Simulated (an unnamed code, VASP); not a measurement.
**Ce in VASP and in the unnamed code**

INCAR

```
SYSTEM = Ce
PREC     = Accurate       ! precision mode
ENCUT    = 500            ! plane-wave cutoff, eV
EDIFF    = 1E-6           ! SCF threshold, eV
ISMEAR   = 1              ! smearing method
SIGMA    = 1.0            ! smearing width, eV
LREAL    = .FALSE.        ! projectors in reciprocal space
LASPH    = .TRUE.         ! aspherical terms in the spheres
NELM     = 200            ! most SCF steps
ALGO     = Normal         ! electronic algorithm
ISIF     = 2              ! what is computed and relaxed
LWAVE    = .FALSE.        ! write WAVECAR
LCHARG   = .FALSE.        ! write CHGCAR
NBANDS   = 12             ! bands
GGA_COMPAT= .FALSE.      
LMAXMIX  = 6              ! l up to which the mixer works
```

KPOINTS

```
regular mesh
0
G
  12 12 12
  0 0 0
```

The input POSCAR:

```
Ce
1.0
    0.0000000000      2.2649297842      2.2649297842
    2.2649297842      0.0000000000      2.2649297842
    2.2649297842      2.2649297842      0.0000000000
Ce
1
Direct
    0.0000000000      0.0000000000      0.0000000000
```

Input for the unnamed code:

```yaml
crystal:
  lattice:
    - [0.0, 2.2649297842, 2.2649297842]
    - [2.2649297842, 0.0, 2.2649297842]
    - [2.2649297842, 2.2649297842, 0.0]
  atoms:
    - { symbol: Ce, position: [0.0, 0.0, 0.0] }
hamiltonian:
  xc: lda
  pseudopotentials:
    kind: paw
    paw:
      Ce: "pseudopotentials/Ce.paw"
basis:
  ecutwfc: 420
  fft_grid_basis: typed
kpoints:
  mp_grid: { grid: [12, 12, 12], shift: [0, 0, 0] }
magnetization:
  spin_polarized: false
scf:
  occupations: { method: cold, width: 1.0 }
  lower_state_search: "off"
output:
  stress: true
```

Alike in both runs: task single point; functional LDA; k mesh 12 × 12 × 12; no spin polarisation.

|  | VASP | unnamed code |
| --- | --- | --- |
| version | VASP 6.6.1 | unnamed code |
| potentials or method | VASP PAW LDA potentials, release 64 (Ce) | plane waves (420 eV) with PAW, scalar-relativistic |
| plane-wave cutoff (eV) | 500 | 420 |
| occupations | methfessel-paxton of order 1, width 1 eV | cold, width 1 eV |
| valence electrons in the cell | 12 | 12 |

|  | VASP | unnamed code | unnamed code less VASP |
| --- | --- | --- | --- |
| pressure (GPa) | -1.1 | 2.4 | +3.54 |

The unnamed code warns that its potentials were made for another functional, while VASP's fit it. LDA's correlation is that of Perdew and Zunger in VASP and of Perdew and Wang (1992) in the unnamed code.

Neither program's run includes spin-orbit coupling.

Run times:

|  | VASP | unnamed code |
| --- | --- | --- |
| wall time | not given | 1.2 s |
| run on | 1 core | 2 threads |
| processor | Intel Xeon 8259CL | Arm Neoverse V1 |
| launch command | `mpirun -np 1 vasp_std > vasp.out` | `dft run input.yaml --threads 2 --pin off --max-ram 5120MiB --backend cpu --events-out ev --progress --plain --runs-dir out` |

Each time is that of a single run on a shared host, so it is rough. A time includes anything else that the run computed. The unnamed code was a development build. These times show the scale of the cost.

A second look at the settings:

There is a warning in the output of the VASP run above:

```
Your highest band is occupied at some k-points! Unless you are
performing a calculation for an insulator or semiconductor, without
unoccupied bands, you have included TOO FEW BANDS!! Please increase
the parameter NBANDS in file INCAR to ensure that the highest band
is unoccupied at all k-points. It is always recommended to include
a few unoccupied bands to accelerate the convergence of
molecular-dynamics runs (even for insulators or semiconductors),
since the presence of unoccupied bands improves wavefunction
prediction and helps to suppress 'band-crossings'.
```

With 12 bands the highest one wasn't always empty. A run without an empty band can't tell whether further states should be occupied, and if they should, its results are off.

The run was repeated with this line in the INCAR, and nothing else changed:

```
NBANDS = 18
```

The warning no longer appears.

|  | first run | second run |
| --- | --- | --- |
| energy per atom, σ → 0 (eV) | -6.7787 | -6.7849 |
| pressure (GPa) | -1.14 | -1.54 |

With the change the energy per atom falls by 0.0062 eV and the pressure falls by 0.40 GPa. As far as this setting goes, the second run's values are the better ones. The other settings and the input cell are as before, and weren't tested.

Both runs used VASP 6.6.1, the later one in a build with local bug fixes that don't change this comparison.
